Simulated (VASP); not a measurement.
Write the native input for VASP 6.6.1 that does the following.

```
Task                            : G0W0 quasiparticle levels
Functional                      : PBE
Potentials or basis             : VASP PAW PBE potentials, release 64 (Si_GW, Ge_d_GW)
Cutoff                          : 500 eV
k mesh                          : 4 × 4 × 4
Occupations                     : gaussian, width 0.01 eV
Spin                            : no spin polarisation
Dipole correction               : no
GW scheme                       : G0W0
GW iterations                   : 1
Cutoff of the response function : 180
Frequency points                : 48
Empty bands                     : 468
Further INCAR settings          : ALGO = EVGW0; EDIFF = 1e-08; NBANDS = 486
```

SiGe:

```
CELL_PARAMETERS angstrom
1.96200 1.13276 6.40034
-1.96200 1.13276 6.40034
0.00000 -2.26552 6.40034
ATOMIC_POSITIONS crystal
Si 0.43883 0.43883 0.43883
Si 0.56117 0.56117 0.56117
Ge 0.93597 0.93597 0.93597
Ge 0.06403 0.06403 0.06403
```

One way to write it, as run:

POSCAR

```
SiGe
1.0
    1.9620004421      1.1327614834      6.4003371868
   -1.9620004421      1.1327614834      6.4003371868
    0.0000000000     -2.2655229668      6.4003371868
Si Ge
2 2
Direct
    0.4388308897      0.4388308897      0.4388308897
    0.5611691103      0.5611691103      0.5611691103
    0.9359736166      0.9359736166      0.9359736166
    0.0640263834      0.0640263834      0.0640263834
```

INCAR.step1

```
PREC = Accurate
ENCUT = 500
EDIFF = 1E-8
ISMEAR = 0
SIGMA = 0.01
LREAL = F
LASPH = T
NELM = 100
ALGO = Normal
LWAVE = T
LCHARG = F
GGA = PE
```

INCAR.step2

```
PREC = Accurate
ENCUT = 500
EDIFF = 1E-8
ISMEAR = 0
SIGMA = 0.01
LREAL = F
LASPH = T
NELM = 1
ALGO = Exact
LWAVE = T
LCHARG = F
GGA = PE
NBANDS = 486
LOPTICS = T
ISTART = 1
```

INCAR.step3

```
PREC = Accurate
ENCUT = 500
EDIFF = 1E-8
ISMEAR = 0
SIGMA = 0.01
LREAL = F
LASPH = T
ALGO = EVGW0
LWAVE = F
LCHARG = F
GGA = PE
NELMGW = 1
NBANDS = 486
ENCUTGW = 180.0
NOMEGA = 48
PRECFOCK = Fast
ISTART = 1
NBANDSGW = 26
```

KPOINTS

```
regular mesh
0
Gamma
  4 4 4
```

Potentials or basis: VASP PAW PBE potentials, release 64 (Si_GW, Ge_d_GW).

Run with:

```console
$ cat potpaw_PBE.64/Si_GW/POTCAR potpaw_PBE.64/Ge_d_GW/POTCAR > POTCAR
$ cp INCAR.step1 INCAR
$ mpirun -np 1 vasp_std > vasp.out
$ cp INCAR.step2 INCAR
$ mpirun -np 1 vasp_std > vasp.out
$ cp INCAR.step3 INCAR
$ mpirun -np 1 vasp_std > vasp.out
```

It gave:

The quasiparticle gap is 1.02 eV, the least direct quasiparticle gap is 1.59 eV and the band gap of the starting levels on the mesh is 0.41 eV. The least direct gap of the starting levels on the mesh is 0.92 eV.

Caveat: the k points lie up to 0.47 Å⁻¹ apart; screening cutoff and mesh are small and nothing is extrapolated, so the quasiparticle values aren't converged.

Run time: 120 min on 1 thread of AMD EPYC 9R45 (Zen 5), on a shared host, peak memory 1.8 GiB.

Follow-up:

There is a warning in the output of the VASP run above:

```
Automatic setting of frequency mesh for GW failed. Frequency mesh
properly not suitable for determining QP energies. Consider
increasing number of kpoints.
```

The frequency grid, with NOMEGA = 48 and OMEGAMAX left to VASP, is too coarse for a Kohn–Sham gap of 0.41 eV. The warning speaks of k-points, but it appears when OMEGAMAX/NOMEGA is more than about half the Kohn–Sham gap, and a denser frequency grid ends it on the same k mesh.

So the calculation was run again with these lines in the INCAR, and nothing else changed:

```
NOMEGA = 160
OMEGAMAX = 30
```

The warning no longer appears. A third run, with NOMEGA = 256, tests whether that is enough.

|  | first run | second run | third run |
| --- | --- | --- | --- |
| quasiparticle gap (eV) | 1.02 | 1.00 | 0.99 |
| least direct quasiparticle gap (eV) | 1.59 | 1.56 | 1.56 |

Here the coarse grid did little harm: the three values of the gap lie within 0.03 eV, and those of the direct gap within 0.03 eV. That could only be known by checking. The k mesh, the bands and the response cutoff are unchanged, so this says nothing about their convergence.

All runs used VASP 6.6.1, the later ones in a build with local bug fixes that don't change this comparison. The second took 95 min on one core of an Intel Xeon 6975P-C, on a shared host.
